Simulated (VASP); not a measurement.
Cd4TeO3:

```
Cd Te O
1.0
     5.48456   -0.01515   -0.04880
    -0.01515    5.53634    0.01779
    -0.04880    0.01779    5.57721
Cd Te O
4 1 3
Direct
  0.71486 0.70467 0.28062
  0.29356 0.72150 0.72402
  0.28687 0.28407 0.28142
  0.70498 0.28466 0.69512
  0.98915 0.00313 0.00038
  0.50849 0.99873 0.50177
  0.00788 0.50276 0.51358
  0.49647 0.50492 0.99886
```

The cell was built by a generator and needn't be a form met in nature.

- Program: VASP 6.6.1
- Task: relaxation of cell and atoms
- Functional: PBE
- Potentials or basis: VASP PAW PBE potentials, release 64 (Cd, Te, O)
- Cutoff: 520 eV
- k mesh: 4 × 4 × 4
- Occupations: gaussian, width 0.15 eV
- Spin: no spin polarisation

At the start: pressure -1.1 GPa; volume 21.17 Å³/atom.

Q: Where does the relaxation end?

A: Over 16 steps the energy falls by 14.0 meV/atom and the volume is 20.76 Å³/atom (-1.9 %); space group Cm (No. 8, to 0.05 Å).

The path:
```tsv
step	energy change (eV)	largest force (eV/Å)	pressure (GPa)	volume (Å³)
1	0.0000	0.7324	-1.11	169.33
2	-0.0816	0.3341	0.16	165.74
3	-0.0869	0.2236	0.64	164.63
4	-0.1009	0.1260	0.04	166.15
5	-0.1026	0.1009	-0.36	166.99
6	-0.1063	0.0949	0.00	166.28
7	-0.1065	0.1040	0.05	166.10
8	-0.1085	0.0582	0.04	166.13
9	-0.1095	0.0523	0.03	166.15
10	-0.1093	0.1393	-0.01	166.20
11	-0.1098	0.0765	0.01	166.17
12	-0.1111	0.0409	-0.03	166.24
13	-0.1112	0.0460	-0.04	166.26
14	-0.1112	0.0689	-0.05	166.30
15	-0.1112	0.0548	-0.04	166.27
16	-0.1119	0.0290	0.04	166.08
```

Final structure:
```cif
data_structure
_symmetry_space_group_name_H-M 'P 1'
_symmetry_Int_Tables_number 1
_cell_length_a 5.4929
_cell_length_b 5.4985
_cell_length_c 5.4992
_cell_angle_alpha 90.615
_cell_angle_beta 89.739
_cell_angle_gamma 90.037
_cell_volume 166.08
loop_
_atom_site_label
_atom_site_type_symbol
_atom_site_fract_x
_atom_site_fract_y
_atom_site_fract_z
_atom_site_occupancy
Cd1 Cd 0.71813 0.71037 0.28538 1
Cd2 Cd 0.28668 0.71920 0.71923 1
Cd3 Cd 0.28763 0.28327 0.28331 1
Cd4 Cd 0.71577 0.28616 0.71030 1
Te1 Te 0.99289 0.00414 0.00049 1
O1 O 0.49964 0.99931 0.49785 1
O2 O 0.00250 0.50164 0.50086 1
O3 O 0.49903 0.50035 0.99837 1
```

Cost: the PBE cell relaxation behind this (8 atoms in its input) needed 2.9 min on 2 MPI ranks of Intel Xeon 6975P-C (Granite Rapids). Command: `mpirun -np 2 vasp_std > vasp.out`. The host was shared, so the time is rough.

Refining the calculation:

The output of the VASP run above holds a warning:

```
You have a (more or less) 'small supercell' and for smaller cells
it is recommended to use the reciprocal-space projection scheme!
The real-space optimization is not efficient for small cells and it
is also less accurate ...
Therefore, set LREAL=.FALSE. in the INCAR file.
```

LREAL = Auto evaluates the projectors on a real-space grid. That approximation is meant to save time in large cells, and LREAL = .FALSE. avoids its error.

The run was repeated with this line in the INCAR, all else as before:

```
LREAL = .FALSE.
```

The warning no longer appears.

|  | first run | second run |
| --- | --- | --- |
| relaxed volume per atom (Å³) | 20.76 | 20.78 |
| relaxed length of the first cell vector (Å) | 5.493 | 5.501 |
| relaxed length of the second cell vector (Å) | 5.499 | 5.499 |
| relaxed length of the third cell vector (Å) | 5.499 | 5.497 |

Here the values hardly move, which could only be known by checking.

Both runs used VASP 6.6.1, the later one in a build with local bug fixes that don't change this comparison. The second took 9.5 min on one core of an Intel Xeon 6975P-C, on a shared host.
